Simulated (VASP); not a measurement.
# Mg (P6_3/mmc) in VASP: further runs

Mg is run at these levels: LDA; tasks: relaxation of cell and atoms, single point.

Everything below comes from runs of VASP 6.6.1. Logs are shortened: lines on timing, memory, paths and dates and some standing lists are left out, and cuts for length are marked.

## 1. The cell of the first run

It takes space group P6_3/mmc (No. 194, hexagonal). Conventional cell: a = 3.209 Å, b = 3.209 Å, c = 5.210 Å, α = 90.00°, β = 90.00°, γ = 120.00°. Within 4.2 Å of Mg (site symmetry -6m2) lie 12 Mg at 3.20 to 3.21 Å.

## 2. Relaxation of cell and atoms, LDA

INCAR

```
SYSTEM = Mg
PREC = Accurate ; ENCUT = 600
EDIFF = 1E-7 ; ISMEAR = -1
SIGMA = 0.1 ; LREAL = .FALSE.
LASPH = .TRUE. ; NELM = 120
ALGO = Normal ; ISIF = 3
LWAVE = .FALSE. ; LCHARG = .FALSE.
IBRION = 2 ; NSW = 80
EDIFFG = -0.01 ; GGA_COMPAT = .FALSE.
NELMIN = 4
```

KPOINTS

```
Automatic mesh
0
G
  11 11 6
  0 0 0
```

POSCAR

```
Mg
1.0
    3.2092715325      0.0000000000      0.0000000000
   -1.6046357662      2.7793106748      0.0000000000
    0.0000000000      0.0000000000      5.2103300000
Mg
2
Direct
    0.3333333333      0.6666666667      0.2500000000
    0.6666666667      0.3333333333      0.7500000000
```

Potentials or basis: VASP PAW LDA potentials, release 64 (Mg_sv).

The run is started by

```bash
$ cat potpaw_LDA.64/Mg_sv/POTCAR > POTCAR
$ mpirun -np 1 vasp_std > vasp.out
```

OUTCAR:

```text
SYSTEM = Mg
   PREC = Accurate
   ENCUT = 600
   EDIFF = 1E-7
   ISMEAR = -1
   LREAL = .FALSE.
   LASPH = .TRUE.
   NELM = 120
   ISIF = 3
   IBRION = 2
   NSW = 80
   EDIFFG = -0.01
   NELMIN = 4

 ion  position               nearest neighbor table
   1  0.333  0.667  0.250-
   2  0.667  0.333  0.750-

  LATTYP: Found a hexagonal cell.
 ALAT       =     3.2092715325
 C/A-ratio  =     1.6235242008

  Lattice vectors:

 A1 = (   3.2092715325,   0.0000000000,   0.0000000000)
 A2 = (  -1.6046357662,   2.7793106748,   0.0000000000)
 A3 = (   0.0000000000,   0.0000000000,   5.2103300000)

Analysis of symmetry for initial positions (statically):
=====================================================================
 Subroutine PRICEL returns:
 Original cell was already a primitive cell.

 Routine SETGRP: Setting up the symmetry group for a
 hexagonal supercell.

 Subroutine GETGRP returns: Found 24 space group operations
 (whereof 12 operations were pure point group operations)
 out of a pool of 24 trial point group operations.

The static configuration has the point symmetry D_3d.
 The point group associated with its full space group is D_6h.

Analysis of symmetry for dynamics (positions and initial velocities):
=====================================================================
 Subroutine PRICEL returns:
 Original cell was already a primitive cell.

 Routine SETGRP: Setting up the symmetry group for a
 hexagonal supercell.

 Subroutine GETGRP returns: Found 24 space group operations
 (whereof 12 operations were pure point group operations)
 out of a pool of 24 trial point group operations.

The dynamic configuration has the point symmetry D_3d.
 The point group associated with its full space group is D_6h.

 Subroutine INISYM returns: Found 24 space group operations
 (whereof 12 operations are pure point group operations),
 and found     1 'primitive' translations

----------------------------------------------------------------------------------------

                                     Primitive cell

  volume of cell :      46.4739

  direct lattice vectors                    reciprocal lattice vectors
     3.209271532  0.000000000  0.000000000     0.311597193  0.179900723  0.000000000
    -1.604635766  2.779310675  0.000000000     0.000000000  0.359801446  0.000000000
     0.000000000  0.000000000  5.210330000     0.000000000  0.000000000  0.191926423

  length of vectors
     3.209271532  3.209271532  5.210330000     0.359801446  0.359801446  0.191926423

  position of ions in fractional coordinates (direct lattice)
     0.333333333  0.666666667  0.250000000
     0.666666667  0.333333333  0.750000000

  ion indices of the primitive-cell ions
   primitive index   ion index
                 1           1
                 2           2

----------------------------------------------------------------------------------------

 KPOINTS: Automatic mesh

Automatic generation of k-mesh.
 Grid dimensions read from file:
 generate k-points for:   11   11    6

 Generating k-lattice:

  Cartesian coordinates                     Fractional coordinates (reciprocal lattice)
     0.028327018  0.016354611  0.000000000     0.090909091  0.000000000  0.000000000
     0.000000000  0.032709222  0.000000000     0.000000000  0.090909091  0.000000000
     0.000000000  0.000000000  0.031987737     0.000000000  0.000000000  0.166666667

  Length of vectors
     0.032709222  0.032709222  0.031987737

  Shift w.r.t. Gamma in fractional coordinates (k-lattice)
     0.000000000  0.000000000  0.000000000

 Subroutine IBZKPT returns following result:
 ===========================================

 Found     64 irreducible k-points:

 Following reciprocal coordinates:
            Coordinates               Weight
  0.000000  0.000000  0.000000      1.000000
  0.090909  0.000000  0.000000      6.000000
  0.181818 -0.000000  0.000000      6.000000
  0.272727  0.000000  0.000000      6.000000
  0.363636  0.000000  0.000000      6.000000
  0.454545  0.000000  0.000000      6.000000
[... 16 lines left out ...]
  0.090909  0.090909  0.166667     12.000000
  0.181818  0.090909  0.166667     24.000000
 [... further k-points ...]
   k-points           NKPTS =     64   k-points in BZ     NKDIM =     64   number of bands    NBANDS=     14
   number of dos      NEDOS =    301   number of ions     NIONS =      2
   total plane-waves  NPLWV =  32928
   dimension x,y,z NGX =    28 NGY =   28 NGZ =   42
   dimension x,y,z NGXF=    56 NGYF=   56 NGZF=   84
   ions per type =               2
   NGX,Y,Z   is equivalent  to a cutoff of  14.50, 14.50, 13.40 a.u.
   NGXF,Y,Z  is equivalent  to a cutoff of  29.01, 29.01, 26.80 a.u.
 SYSTEM =  Mg
   PREC   = accura    normal or accurate (medium, high low for compatibility)
   ISTART =      0    job   : 0-new  1-cont  2-samecut
   ICHARG =      2    charge: 1-file 2-atom 10-const
   ISPIN  =      1    spin polarized calculation?
   LNONCOLLINEAR =      F non collinear calculations
   LSORBIT =      F    spin-orbit coupling
   LASPH  =      T    aspherical Exc in radial PAW
   ENCUT  =  600.0 eV  44.10 Ry    6.64 a.u.   6.41  6.41 10.41*2*pi/ulx,y,z
   NELM   =    120;   NELMIN=  4; NELMDL= -5     # of ELM steps
   EDIFF  = 0.1E-06   stopping-criterion for ELM
   LREAL  =      F    real-space projection
   EDIFFG = -.1E-01   stopping-criterion for IOM
   NSW    =     80    number of steps for IOM
   IBRION =      2    ionic relax: 0-MD 1-quasi-New 2-CG
   NFREE  =      1    steps in history (QN), initial steepest desc. (CG)
   ISIF   =      3    stress and relaxation
   ISYM   =      2    0-nonsym 1-usesym 2-fastsym
   POTIM  = 0.5000    time-step for ionic-motion
   TEBEG  =    0.0;   TEEND  =   0.0 temperature during run
   PSTRESS=    0.0 pullay stress
   NELECT =      20.0000    total number of electrons
   NUPDOWN=      -1.0000    fix difference up-down
   EMIN   =  10.00;   EMAX   =-10.00  energy-range for DOS
   EFERMI =   0.00;   METHOD = LEGACY
   ISMEAR =    -1;   SIGMA  =   0.10  broadening in eV -4-tet -1-fermi 0-gaus
   EFERMI_NEDOS =   21; number of points for ismear=-14 and -15
   IALGO  =     38    algorithm
   IMIX   =      4    mixing-type and parameters
     AMIX     =   0.40;   BMIX     =  1.00
     AMIX_MAG =   1.60;   BMIX_MAG =  1.00
  volume/ion in A,a.u.               =      23.24       156.81
  Fermi-wavevector in a.u.,A,eV,Ry     =   1.235991  2.335684 20.785256  1.527673
  Thomas-Fermi vector in A             =   2.370618
   LORBIT       =      0    0 simple, 1 ext, 2 COOP (PROOUT), +10 PAW based schemes
   GGA     = CA    functional components
   LHFCALC =     F    Hartree Fock is set to
   AEXX    =    0.0000 exact exchange contribution
   IVDW    =     0    specifies the selected vdW correction
   LEPSILON=     F    determine dielectric tensor
   LRPA    =     F    only Hartree local field effects (RPA)
 conjugate gradient relaxation of ions
 non-spin polarized calculation
  energy-cutoff  :      600.00
  volume of cell :       46.47
 maximum number of plane-waves:      1571
 NGX is ok and might be reduce to    28
   NGX = 13   NGY = 13   NGZ = 21

--------------------------------------- Ionic step        1  -------------------------------------------

 number of electron      19.9999995 magnetization

 Free energy of the ion-electron system (eV)
  ---------------------------------------------------
  ext. energy  EPLUGINS =         0.00000000
  ---------------------------------------------------
  free energy    TOTEN  =        -3.56762316 eV

  energy without entropy =       -3.54810336  energy(sigma->0) =       -3.55786326

------------------------ aborting loop because EDIFF is reached ----------------------------------------

  FORCE on cell =-STRESS in cart. coord.  units (eV):
  Direction    XX          YY          ZZ          XY          YZ          ZX
  --------------------------------------------------------------------------------------
  -------------------------------------------------------------------------------------
  Total       -0.8319872     -0.8319872     -0.8240200     -0.0000000      0.0000000      0.0000000
  in kB      -28.6825944    -28.6825944    -28.4079266     -0.0000000      0.0000000      0.0000000
  external PRESSURE =     -28.5910385 kB  Pullay stress =       0.0000000 kB
[... 57 lines left out ...]
  energy  without entropy=       -3.5826446600  energy(sigma->0) =       -3.59152201

--------------------------------------- Ionic step        3  -------------------------------------------

 number of electron      20.0000002 magnetization

 Free energy of the ion-electron system (eV)
  ---------------------------------------------------
  ext. energy  EPLUGINS =         0.00000000
  ---------------------------------------------------
  free energy    TOTEN  =        -3.60355819 eV

  energy without entropy =       -3.58641698  energy(sigma->0) =       -3.59498759

 E-fermi :   2.6023     XC(G=0):  -9.2177

 val. band max:        2.4594515729   @ k =   0.1818   0.0909   0.0000
 cond. band min:       2.6819226901   @ k =   0.1818   0.1818   0.0000
 fundamental gap:      0.2224711173
 Fermi energy:         2.6023224365

 k-point     1 :       0.0000    0.0000    0.0000
  band No.  band energies     occupation
      1     -72.5036      2.00000
      2     -72.4989      2.00000
      3     -40.0238      2.00000
      4     -39.9835      2.00000
      5     -39.9835      2.00000
      6     -39.9796      2.00000
      7     -39.9769      2.00000
      8     -39.9769      2.00000
      9      -4.6270      2.00000
     10       0.8325      2.00000
     11       1.3394      1.99999
     12      13.9222      0.00000
     13      13.9222      0.00000
     14      14.1224      0.00000
[... 375 lines left out ...]
 k-point    24 :       0.1818    0.0909    0.1667
  band No.  band energies     occupation
      1     -72.5014      2.00000
      2     -72.4983      2.00000
      3     -40.0153      2.00000
      4     -39.9966      2.00000
      5     -39.9950      2.00000
      6     -39.9880      2.00000
      7     -39.9832      2.00000
      8     -39.9813      2.00000
      9      -3.2770      2.00000
     10       0.4872      2.00000
     11       4.1375      0.00000
     12       7.4587      0.00000
     13       9.0906      0.00000
     14      11.0097      0.00000

 [... further k-points ...]

------------------------ aborting loop because EDIFF is reached ----------------------------------------

  FORCE on cell =-STRESS in cart. coord.  units (eV):
  Direction    XX          YY          ZZ          XY          YZ          ZX
  --------------------------------------------------------------------------------------
  -------------------------------------------------------------------------------------
  Total        0.0092247      0.0092247     -0.0083029      0.0000000      0.0000000     -0.0000000
  in kB        0.3465292      0.3465292     -0.3119000      0.0000000      0.0000000     -0.0000000
  external PRESSURE =       0.1270528 kB  Pullay stress =       0.0000000 kB
[... 17 lines left out ...]
  FREE ENERGIE OF THE ION-ELECTRON SYSTEM (eV)
  ---------------------------------------------------
  free  energy   TOTEN  =        -3.6035581947 eV

  energy  without entropy=       -3.5864169823  energy(sigma->0) =       -3.59498759

 reached required accuracy - stopping structural energy minimisation
```

Wall time 1.9 min (1 thread of Intel Xeon Platinum 8488C (Sapphire Rapids), shared host); peak memory 0.17 GiB.

Results:

```
Free energy                           : -3.6036 eV
Relaxed volume                        : 21.33 Å³/atom
Relaxed cell                          : a = 3.118 Å, b = 3.118 Å, c = 5.064 Å, α = 90.00°, β = 90.00°, γ = 120.00°
Space group after relaxing (to 0.1 Å) : P6_3/mmc (No. 194)
Energy gained by relaxing             : 18.0 meV/atom
Ionic steps                           : 3
Pressure after relaxing               : 0.0 GPa
Band gap on the k mesh                : zero (bands 10 and 11 overlap by 2.15 eV)
```

The path:
| step | energy change (eV) | largest force (eV/Å) | pressure (GPa) | volume (Å³) |
| --- | --- | --- | --- | --- |
| 1 | 0.0000 | 0.0000 | -2.86 | 46.47 |
| 2 | -0.0328 | 0.0000 | -0.93 | 43.74 |
| 3 | -0.0359 | 0.0000 | 0.01 | 42.65 |

Final structure:
```
Mg
1.0
     3.11844    0.00000    0.00000
    -1.55922    2.70065    0.00000
     0.00000    0.00000    5.06428
Mg
2
Direct
  0.33333 0.66667 0.25000
  0.66667 0.33333 0.75000
```

Caveat: the cutoff is under 1.25 times the usual one of these potentials, so pressure, stress and relaxed cells hold a basis-set (Pulay) error. LDA usually gives volumes a few per cent too small.

## 3. Single point, LDA

This run uses another cell than the first one, of 21.61 Å³/atom.

INCAR

```
SYSTEM = Mg
PREC = Accurate
ENCUT = 520
EDIFF = 1E-6
ISMEAR = 1
SIGMA = 0.01
LREAL = .FALSE.
LASPH = .TRUE.
NELM = 60
ALGO = Normal
ISIF = 2
LWAVE = .FALSE.
LCHARG = .FALSE.
GGA = CA
NBANDS = 9
```

KPOINTS

```
Automatic mesh
0
G
  12 12 6
  0 0 0
```

POSCAR

```
Mg
1.0
    3.1325008903      0.0000000000      0.0000000000
   -1.5662504451      2.7128253484      0.0000000000
    0.0000000000      0.0000000000      5.0848940941
Mg
2
Direct
    0.3333333333      0.6666666667      0.2500000000
    0.6666666667      0.3333333333      0.7500000000
```

Potentials or basis: VASP PAW LDA potentials, release 64 (Mg).

The run is started by

```bash
$ cat potpaw_LDA.64/Mg/POTCAR > POTCAR
$ mpirun -np 1 vasp_std > vasp.out
```

OUTCAR:

```text
SYSTEM = Mg
   PREC = Accurate
   ENCUT = 520
   EDIFF = 1E-6
   ISMEAR = 1
   LREAL = .FALSE.
   LASPH = .TRUE.
   NELM = 60
   ISIF = 2
   GGA = CA

 ion  position               nearest neighbor table
   1  0.333  0.667  0.250-   2 3.12   2 3.12   2 3.12   2 3.12   2 3.12   2 3.12
   2  0.667  0.333  0.750-   1 3.12   1 3.12   1 3.12   1 3.12   1 3.12   1 3.12

  LATTYP: Found a hexagonal cell.
 ALAT       =     3.1325008903
 C/A-ratio  =     1.6232698001

  Lattice vectors:

 A1 = (   3.1325008903,   0.0000000000,   0.0000000000)
 A2 = (  -1.5662504451,   2.7128253484,   0.0000000000)
 A3 = (   0.0000000000,   0.0000000000,   5.0848940941)

Analysis of symmetry for initial positions (statically):
=====================================================================
 Subroutine PRICEL returns:
 Original cell was already a primitive cell.

 Routine SETGRP: Setting up the symmetry group for a
 hexagonal supercell.

 Subroutine GETGRP returns: Found 24 space group operations
 (whereof 12 operations were pure point group operations)
 out of a pool of 24 trial point group operations.

The static configuration has the point symmetry D_3d.
 The point group associated with its full space group is D_6h.

Analysis of symmetry for dynamics (positions and initial velocities):
=====================================================================
 Subroutine PRICEL returns:
 Original cell was already a primitive cell.

 Routine SETGRP: Setting up the symmetry group for a
 hexagonal supercell.

 Subroutine GETGRP returns: Found 24 space group operations
 (whereof 12 operations were pure point group operations)
 out of a pool of 24 trial point group operations.

The dynamic configuration has the point symmetry D_3d.
 The point group associated with its full space group is D_6h.

 Subroutine INISYM returns: Found 24 space group operations
[... 119 lines left out ...]
  Fermi-wavevector in a.u.,A,eV,Ry     =   0.740565  1.399465  7.461932  0.548437
  Thomas-Fermi vector in A             =   1.834998
   LORBIT       =      0    0 simple, 1 ext, 2 COOP (PROOUT), +10 PAW based schemes
   GGA     = CA    functional components
   LHFCALC =     F    Hartree Fock is set to
   AEXX    =    0.0000 exact exchange contribution
   IVDW    =     0    specifies the selected vdW correction
   LEPSILON=     F    determine dielectric tensor
   LRPA    =     F    only Hartree local field effects (RPA)
 non-spin polarized calculation
 Methfessel and Paxton  Order N= 1 SIGMA  =   0.01
  energy-cutoff  :      520.00
  volume of cell :       43.21
 maximum number of plane-waves:      1182
 NGX is ok and might be reduce to    24
   NGX = 11   NGY = 11   NGZ = 19

 number of electron       4.0000000 magnetization

 Free energy of the ion-electron system (eV)
  ---------------------------------------------------
  ext. energy  EPLUGINS =         0.00000000
  ---------------------------------------------------
  free energy    TOTEN  =        -3.62119791 eV

  energy without entropy =       -3.62119057  energy(sigma->0) =       -3.62119546

 E-fermi :   2.6881     XC(G=0):  -8.8771

 val. band max:        2.6866792150   @ k =   0.3333   0.3333   0.3333
 cond. band min:       2.7171906543   @ k =   0.2500   0.0833   0.0000
 fundamental gap:      0.0305114393
 Fermi energy:         2.6881119091

 k-point     1 :       0.0000    0.0000    0.0000
  band No.  band energies     occupation
      1      -4.3923      2.00000
      2       1.0410      2.00000
      3       1.5209      2.00000
      4      14.0385      0.00000
      5      14.0385      0.00000
      6      14.2072      0.00000
      7      14.2072      0.00000
      8      14.9612      0.00000
      9      16.7337      0.00000
[... 265 lines left out ...]
 k-point    24 :       0.3333    0.0000    0.1667
  band No.  band energies     occupation
      1      -1.9871      2.00000
      2       1.6918      2.00000
      3       4.3619      0.00000
      4       5.6207      0.00000
      5       8.0115      0.00000
      6      10.5165      0.00000
      7      10.7795      0.00000
      8      12.6912      0.00000
      9      13.7170      0.00000

 [... further k-points ...]

------------------------ aborting loop because EDIFF is reached ----------------------------------------

  FORCE on cell =-STRESS in cart. coord.  units (eV):
  Direction    XX          YY          ZZ          XY          YZ          ZX
  --------------------------------------------------------------------------------------
  -------------------------------------------------------------------------------------
  Total        0.0616347      0.0616347     -0.3893092      0.0000000      0.0000000      0.0000000
  in kB        2.2852891      2.2852891    -14.4347831      0.0000000      0.0000000      0.0000000
  external PRESSURE =      -3.2880683 kB  Pullay stress =       0.0000000 kB

 VOLUME and BASIS-vectors are now :
 -----------------------------------------------------------------------------
  energy-cutoff  :      520.00
  volume of cell :       43.21
      direct lattice vectors                 reciprocal lattice vectors
     3.132500890  0.000000000  0.000000000     0.319233748  0.184309690  0.000000000
    -1.566250445  2.712825348  0.000000000     0.000000000  0.368619381  0.000000000
     0.000000000  0.000000000  5.084894094     0.000000000  0.000000000  0.196660930

 POSITION                                       TOTAL-FORCE (eV/Angst)
 -----------------------------------------------------------------------------------
     -0.00000      1.80855      1.27122         0.000000      0.000000      0.000000
      1.56625      0.90428      3.81367        -0.000000      0.000000      0.000000
 -----------------------------------------------------------------------------------
    total drift:                               -0.000000      0.000000     -0.000000

  FREE ENERGIE OF THE ION-ELECTRON SYSTEM (eV)
  ---------------------------------------------------
  free  energy   TOTEN  =        -3.6211979090 eV

  energy  without entropy=       -3.6211905681  energy(sigma->0) =       -3.62119546
```

OSZICAR:

```text
N       E                     dE             d eps       ncg     rms          rms(c)
DAV:   1    -0.938370151662E+00   -0.93837E+00   -0.13784E+03  1368   0.326E+02
DAV:   2    -0.360751162597E+01   -0.26691E+01   -0.25460E+01  1895   0.270E+01
DAV:   3    -0.364199057047E+01   -0.34479E-01   -0.32298E-01  1761   0.255E+00
DAV:   4    -0.364208517107E+01   -0.94601E-04   -0.94594E-04  1788   0.134E-01
DAV:   5    -0.364208560215E+01   -0.43108E-06   -0.43109E-06  1695   0.829E-03    0.941E-01
DAV:   6    -0.363043162805E+01    0.11654E-01   -0.55032E-04  1598   0.131E-01    0.598E-01
DAV:   7    -0.362120685266E+01    0.92248E-02   -0.19123E-03  1420   0.241E-01    0.298E-02
DAV:   8    -0.362119887052E+01    0.79821E-05   -0.15881E-05  1957   0.205E-02    0.622E-03
DAV:   9    -0.362119790903E+01    0.96149E-06   -0.62089E-07  1344   0.368E-03
   1 F= -.36211979E+01 E0= -.36211955E+01  d E =-.734097E-05
```

It took 32 s on 1 thread of AMD EPYC 7R13, shared host; peak memory 0.13 GiB.

What came out:

* Free energy: -3.6212 eV
* Pressure: -0.3 GPa
* Band gap on the k mesh: zero (bands 2 and 3 overlap by 2.29 eV)

Stress tensor (GPa, compression positive):
```
 0.23  0.00  0.00
 0.00  0.23  0.00
 0.00  0.00 -1.44
```

The «fundamental gap» in VASP's log is the distance between the sampled levels on either side of the Fermi energy, which even a metal has on a finite mesh.

Follow-up:

There is a fault in the input of one of the VASP runs behind these results (Mg, LDA, 11×11×6 mesh, Mg_sv). ENCUT = 600 eV leaves little margin over the default cutoff (ENMAX) of the Mg_sv potential. An incomplete basis shows most in the stress, where it acts as a false pressure (Pulay stress), and so also in a relaxed cell. The usual choice for stresses is about 1.3 times the largest ENMAX.

The run was repeated with this line in the INCAR, and nothing else changed:

```
ENCUT = 650
```

|  | first run | second run |
| --- | --- | --- |
| relaxed volume per atom (Å³) | 21.33 | 21.24 |
| relaxed length of the first cell vector (Å) | 3.118 | 3.114 |
| relaxed length of the third cell vector (Å) | 5.064 | 5.057 |

Here the values hardly move, which could only be known by checking.

Both runs used VASP 6.6.1, the later one in a build with local bug fixes that don't change this comparison. The second took 46 s on one core of an Intel Xeon 6975P-C, on a shared host.
